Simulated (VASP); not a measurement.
# Mg3PN in VASP: notebook

The runs below take Mg3PN through single point, relaxation of cell and atoms, with PBEsol.

All numbers are computed with VASP 6.6.1; they aren't measurements. Logs are shortened: lines on timing, memory, paths and dates and some standing lists are left out, and cuts for length are marked.

## 1. The cell of the first run

The structure is cubic, space group Pm-3m (No. 221). Conventional cell: a = 4.153 Å, b = 4.153 Å, c = 4.153 Å, α = 90.00°, β = 90.00°, γ = 90.00°. Within 3.9 Å of P (site symmetry m-3m) lie 12 Mg at 2.94 Å and 8 N at 3.60 Å. Within 2.7 Å of N (site symmetry m-3m) lie 6 Mg at 2.08 Å. Mg (site symmetry 4/mmm) has 2 N at 2.08 Å within 2.7 Å. Mg (site symmetry 4/mmm) has 2 N at 2.08 Å within 2.7 Å.

## 2. Single point, PBEsol

File INCAR:

```
PREC     = Accurate       # precision mode
ENCUT    = 600            # plane-wave cutoff, eV
EDIFF    = 1E-6           # SCF threshold, eV
ISMEAR   = -1             # smearing method
SIGMA    = 0.05           # smearing width, eV
LREAL    = False          # projectors in reciprocal space
LASPH    = True           # aspherical terms in the spheres
NELM     = 120            # most SCF steps
ALGO     = Normal         # electronic algorithm
ISIF     = 2              # what is computed and relaxed
LWAVE    = False          # write WAVECAR
LCHARG   = False          # write CHGCAR
GGA      = PS             # functional
NBANDS   = 51             # bands
GGA_COMPAT= False
```

File KPOINTS:

```
regular mesh
0
Gamma
  4 4 2
```

File POSCAR:

```
Mg3PN
1.0
    4.1527473226     -0.0000029347      0.0000037301
   -0.0000029377      4.1527432204      0.0000070374
    0.0000075870      0.0000144224      8.3054333730
P N Mg
2 2 6
Direct
    0.0032934373     -0.0019528423      0.0007051463
    0.0032935979     -0.0019516096      0.5007048452
    0.5032982967      0.4980504317      0.2507054535
    0.5032964062      0.4980524640      0.7507055842
    0.5032990060      0.4980571060      0.0007059055
    0.5032997146     -0.0019485709      0.2507068586
    0.0032994275      0.4980453182      0.2507066205
    0.5032975802      0.4980548893      0.5007059426
    0.5033016814     -0.0019450231      0.7507069884
    0.0032973713      0.4980630586      0.7507060105
```

Potentials or basis: VASP PAW PBE potentials, release 64 (P, N, Mg_sv).

The run is started by

```bash
cat potpaw_PBE.64/P/POTCAR potpaw_PBE.64/N/POTCAR potpaw_PBE.64/Mg_sv/POTCAR > POTCAR
mpirun -np 1 vasp_std > vasp.out
```

OUTCAR:

```text
PREC = Accurate
   ENCUT = 600
   EDIFF = 1E-6
   ISMEAR = -1
   LREAL = False
   LASPH = True
   NELM = 120
   ISIF = 2
   GGA = PS

 ion  position               nearest neighbor table
   1  0.003  0.998  0.001-
   2  0.003  0.998  0.501-
   3  0.503  0.498  0.251-
   4  0.503  0.498  0.751-
   5  0.503  0.498  0.001-
   6  0.503  0.998  0.251-
   7  0.003  0.498  0.251-
   8  0.503  0.498  0.501-
   9  0.503  0.998  0.751-
  10  0.003  0.498  0.751-

  LATTYP: Found a simple tetragonal cell.
 ALAT       =     4.1527473226
 C/A-ratio  =     1.9999852454

  Lattice vectors:

 A1 = (   4.1527473226,  -0.0000029347,   0.0000037301)
 A2 = (  -0.0000029377,   4.1527432204,   0.0000070374)
 A3 = (   0.0000075870,   0.0000144224,   8.3054333730)

Analysis of symmetry for initial positions (statically):
=====================================================================
 Subroutine PRICEL returns:
 Original cell was already a primitive cell.

 Routine SETGRP: Setting up the symmetry group for a
 simple tetragonal supercell.

 Subroutine GETGRP returns: Found  4 space group operations
 (whereof  1 operations were pure point group operations)
 out of a pool of 16 trial point group operations.

The static configuration has the point symmetry C_1 .
 The point group associated with its full space group is C_2v.

Analysis of symmetry for dynamics (positions and initial velocities):
=====================================================================
 Subroutine PRICEL returns:
 Original cell was already a primitive cell.

 Routine SETGRP: Setting up the symmetry group for a
 simple tetragonal supercell.

 Subroutine GETGRP returns: Found  4 space group operations
 (whereof  1 operations were pure point group operations)
 out of a pool of 16 trial point group operations.

The dynamic configuration has the point symmetry C_1 .
 The point group associated with its full space group is C_2v.

 Subroutine INISYM returns: Found  4 space group operations
 (whereof  1 operations are pure point group operations),
 and found     1 'primitive' translations

----------------------------------------------------------------------------------------

                                     Primitive cell

  volume of cell :     143.2296

  direct lattice vectors                    reciprocal lattice vectors
     4.152747323 -0.000002935  0.000003730     0.240804442  0.000000170 -0.000000220
    -0.000002938  4.152743220  0.000007037     0.000000170  0.240804679 -0.000000418
     0.000007587  0.000014422  8.305433373    -0.000000108 -0.000000204  0.120403109

  length of vectors
     4.152747323  4.152743220  8.305433373     0.240804442  0.240804679  0.120403109

  position of ions in fractional coordinates (direct lattice)
     0.003293437  0.998047158  0.000705146
     0.003293598  0.998048390  0.500704845
     0.503298297  0.498050432  0.250705453
     0.503296406  0.498052464  0.750705584
     0.503299006  0.498057106  0.000705905
     0.503299715  0.998051429  0.250706859
     0.003299427  0.498045318  0.250706620
     0.503297580  0.498054889  0.500705943
     0.503301681  0.998054977  0.750706988
     0.003297371  0.498063059  0.750706010

  ion indices of the primitive-cell ions
   primitive index   ion index
                 1           1
                 2           2
                 3           3
                 4           4
                 5           5
                 6           6
                 7           7
                 8           8
                 9           9
                10          10

----------------------------------------------------------------------------------------

 KPOINTS: regular mesh

Automatic generation of k-mesh.
 Grid dimensions read from file:
 generate k-points for:    4    4    2

 Generating k-lattice:

  Cartesian coordinates                     Fractional coordinates (reciprocal lattice)
     0.060201110  0.000000043 -0.000000055     0.250000000 -0.000000000  0.000000000
     0.000000043  0.060201170 -0.000000105     0.000000000  0.250000000 -0.000000000
    -0.000000054 -0.000000102  0.060201555     0.000000000 -0.000000000  0.500000000

  Length of vectors
     0.060201110  0.060201170  0.060201555

  Shift w.r.t. Gamma in fractional coordinates (k-lattice)
     0.000000000  0.000000000  0.000000000

 Subroutine IBZKPT returns following result:
 ===========================================

 Found     14 irreducible k-points:

 Following reciprocal coordinates:
            Coordinates               Weight
  0.000000  0.000000  0.000000      1.000000
  0.250000 -0.000000  0.000000      4.000000
  0.500000 -0.000000  0.000000      2.000000
  0.250000  0.250000  0.000000      2.000000
 -0.250000  0.250000 -0.000000      2.000000
  0.500000  0.250000  0.000000      4.000000
  0.500000  0.500000  0.000000      1.000000
  0.000000  0.000000  0.500000      1.000000
  0.250000  0.000000  0.500000      4.000000
  0.500000  0.000000  0.500000      2.000000
  0.250000  0.250000  0.500000      2.000000
 -0.250000  0.250000  0.500000      2.000000
  0.500000  0.250000  0.500000      4.000000
  0.500000  0.500000  0.500000      1.000000
   k-points           NKPTS =     14   k-points in BZ     NKDIM =     14   number of bands    NBANDS=     51
   number of dos      NEDOS =    301   number of ions     NIONS =     10
   total plane-waves  NPLWV =  90720
   dimension x,y,z NGX =    36 NGY =   36 NGZ =   70
   dimension x,y,z NGXF=    72 NGYF=   72 NGZF=  140
   ions per type =               2   2   6
   NGX,Y,Z   is equivalent  to a cutoff of  14.41, 14.41, 14.01 a.u.
   NGXF,Y,Z  is equivalent  to a cutoff of  28.82, 28.82, 28.02 a.u.
 SYSTEM =  unknown system
   PREC   = accura    normal or accurate (medium, high low for compatibility)
   ISTART =      0    job   : 0-new  1-cont  2-samecut
   ICHARG =      2    charge: 1-file 2-atom 10-const
   ISPIN  =      1    spin polarized calculation?
   LNONCOLLINEAR =      F non collinear calculations
   LSORBIT =      F    spin-orbit coupling
   LASPH  =      T    aspherical Exc in radial PAW
   ENCUT  =  600.0 eV  44.10 Ry    6.64 a.u.   8.29  8.29 16.59*2*pi/ulx,y,z
   NELM   =    120;   NELMIN=  2; NELMDL= -5     # of ELM steps
   EDIFF  = 0.1E-05   stopping-criterion for ELM
   LREAL  =      F    real-space projection
[... 7 lines left out ...]
   TEBEG  =    0.0;   TEEND  =   0.0 temperature during run
   PSTRESS=    0.0 pullay stress
   NELECT =      80.0000    total number of electrons
   NUPDOWN=      -1.0000    fix difference up-down
   EMIN   =  10.00;   EMAX   =-10.00  energy-range for DOS
   EFERMI =   0.00;   METHOD = LEGACY
   ISMEAR =    -1;   SIGMA  =   0.05  broadening in eV -4-tet -1-fermi 0-gaus
   EFERMI_NEDOS =   21; number of points for ismear=-14 and -15
   IALGO  =     38    algorithm
   IMIX   =      4    mixing-type and parameters
     AMIX     =   0.40;   BMIX     =  1.00
     AMIX_MAG =   1.60;   BMIX_MAG =  1.00
  volume/ion in A,a.u.               =      14.32        96.66
  Fermi-wavevector in a.u.,A,eV,Ry     =   1.348219  2.547765 24.731245  1.817695
  Thomas-Fermi vector in A             =   2.475906
   LORBIT       =      0    0 simple, 1 ext, 2 COOP (PROOUT), +10 PAW based schemes
   GGA     = PS    functional components
   LHFCALC =     F    Hartree Fock is set to
   AEXX    =    0.0000 exact exchange contribution
   IVDW    =     0    specifies the selected vdW correction
   LEPSILON=     F    determine dielectric tensor
   LRPA    =     F    only Hartree local field effects (RPA)
 non-spin polarized calculation
  energy-cutoff  :      600.00
  volume of cell :      143.23
 maximum number of plane-waves:      4848
 NGX is ok and might be reduce to    36
   NGX = 17   NGY = 17   NGZ = 33

 number of electron      80.0000003 magnetization

 Free energy of the ion-electron system (eV)
  ---------------------------------------------------
  ext. energy  EPLUGINS =         0.00000000
  ---------------------------------------------------
  free energy    TOTEN  =       -46.90476444 eV

  energy without entropy =      -46.90476443  energy(sigma->0) =      -46.90476444

 E-fermi :   5.2094     XC(G=0): -10.3712

 val. band max:        4.3563152506   @ k =   0.0000   0.0000   0.0000
 cond. band min:       6.0571153596   @ k =   0.0000   0.0000   0.0000
 fundamental gap:      1.7008001090
 Fermi energy:         5.2093592681

 k-point     1 :       0.0000    0.0000    0.0000
  band No.  band energies     occupation
      1     -70.2358      2.00000
      2     -70.2322      2.00000
      3     -70.2287      2.00000
      4     -70.2253      2.00000
      5     -70.2250      2.00000
      6     -70.2250      2.00000
[... 43 lines left out ...]
     50      11.1686      0.00000
     51      11.1686      0.00000

 k-point     2 :       0.2500   -0.0000    0.0000
  band No.  band energies     occupation
      1     -70.2344      2.00000
      2     -70.2312      2.00000
      3     -70.2286      2.00000
      4     -70.2267      2.00000
      5     -70.2261      2.00000
      6     -70.2253      2.00000
[... 43 lines left out ...]
     50      10.4545      0.00000
     51      11.6748      0.00000

 k-point     3 :       0.5000   -0.0000    0.0000
  band No.  band energies     occupation
      1     -70.2322      2.00000
      2     -70.2288      2.00000
      3     -70.2288      2.00000
      4     -70.2288      2.00000
      5     -70.2288      2.00000
      6     -70.2253      2.00000
[... 43 lines left out ...]
     50      11.5070      0.00000
     51      12.2816      0.00000
[... 487 lines left out ...]
 k-point    13 :       0.5000    0.2500    0.5000
  band No.  band energies     occupation
      1     -70.2306      2.00000
      2     -70.2306      2.00000
      3     -70.2287      2.00000
      4     -70.2287      2.00000
      5     -70.2269      2.00000
      6     -70.2269      2.00000
[... 43 lines left out ...]
     50      10.2351      0.00000
     51      12.5598      0.00000

 k-point    14 :       0.5000    0.5000    0.5000
  band No.  band energies     occupation
      1     -70.2288      2.00000
      2     -70.2288      2.00000
      3     -70.2288      2.00000
      4     -70.2288      2.00000
      5     -70.2288      2.00000
      6     -70.2287      2.00000
[... 43 lines left out ...]
     50      13.0486      0.00000
     51      13.0487      0.00000

------------------------ aborting loop because EDIFF is reached ----------------------------------------

  FORCE on cell =-STRESS in cart. coord.  units (eV):
  Direction    XX          YY          ZZ          XY          YZ          ZX
  --------------------------------------------------------------------------------------
  -------------------------------------------------------------------------------------
  Total       -0.1509611     -0.1509608     -0.1487680     -0.0011454     -0.0000005     -0.0000003
  in kB       -1.6886617     -1.6886584     -1.6641300     -0.0128121     -0.0000058     -0.0000031
  external PRESSURE =      -1.6804834 kB  Pullay stress =       0.0000000 kB

 VOLUME and BASIS-vectors are now :
 -----------------------------------------------------------------------------
  energy-cutoff  :      600.00
  volume of cell :      143.23
      direct lattice vectors                 reciprocal lattice vectors
     4.152747323 -0.000002935  0.000003730     0.240804442  0.000000170 -0.000000220
    -0.000002938  4.152743220  0.000007037     0.000000170  0.240804679 -0.000000418
     0.000007587  0.000014422  8.305433373    -0.000000108 -0.000000204  0.120403109

 POSITION                                       TOTAL-FORCE (eV/Angst)
 -----------------------------------------------------------------------------------
      0.01367      4.14463      0.00586        -0.000303     -0.000303      0.000001
      0.01368      4.14465      4.15858        -0.000303     -0.000303     -0.000001
      2.09007      2.06828      2.08222        -0.000764     -0.000764     -0.000000
      2.09007      2.06829      6.23494        -0.000682     -0.000682     -0.000000
      2.09007      2.06830      0.00587         0.000352      0.000352      0.000005
      2.09008      4.14465      2.08224         0.000043      0.000387      0.000000
      0.01370      2.06826      2.08223         0.000387      0.000043      0.000000
      2.09007      2.06830      4.15859         0.000352      0.000352     -0.000005
      2.09009      4.14468      6.23496         0.000711      0.000207      0.000000
      0.01370      2.06834      6.23494         0.000207      0.000711      0.000000
 -----------------------------------------------------------------------------------
    total drift:                                0.058195     -0.046827     -0.178903

  FREE ENERGIE OF THE ION-ELECTRON SYSTEM (eV)
  ---------------------------------------------------
  free  energy   TOTEN  =       -46.9047644431 eV

  energy  without entropy=      -46.9047644298  energy(sigma->0) =      -46.90476444
```

It took 74 s on 1 thread of Intel Xeon 6975P-C (Granite Rapids), shared host; peak memory 0.33 GiB.

What came out:

```yaml
Free_energy: -46.9048 eV
Pressure: -0.2 GPa
Band_gap_on_the_k_mesh: 1.70 eV
```

Caveat: the cutoff is under 1.25 times the usual one of these potentials, so pressure, stress and relaxed cells hold a basis-set (Pulay) error; the PAW data sets were made with another functional, which shifts forces and pressure a little.

(Continued in part 2 of 2.)

A closer look at the VASP input:

A setting needs another look in one of the VASP runs behind these results (Mg3PN, PBEsol, 4×4×2 mesh, Mg_sv). ENCUT = 600 eV leaves little margin over the default cutoff (ENMAX) of the Mg_sv potential. An incomplete basis shows most in the stress, where it acts as a false pressure (Pulay stress), and so also in a relaxed cell. The usual choice for stresses is about 1.3 times the largest ENMAX.

The run was repeated with this line in the INCAR, all else as before:

```
ENCUT = 650
```

|  | first run | second run |
| --- | --- | --- |
| pressure (GPa) | -0.17 | -0.42 |
| gap on the k mesh (eV) | 1.70 | 1.70 |
| largest force on an atom (eV/Å) | 0.001 | 0.001 |

With the change the pressure falls by 0.25 GPa. As far as this setting goes, the second run's values are the better ones. The other settings and the input cell are as before, and weren't tested.

Both runs used VASP 6.6.1, the later one in a build with local bug fixes that don't change this comparison. The second took 105 s on one core of an Intel Xeon 6975P-C, on a shared host.
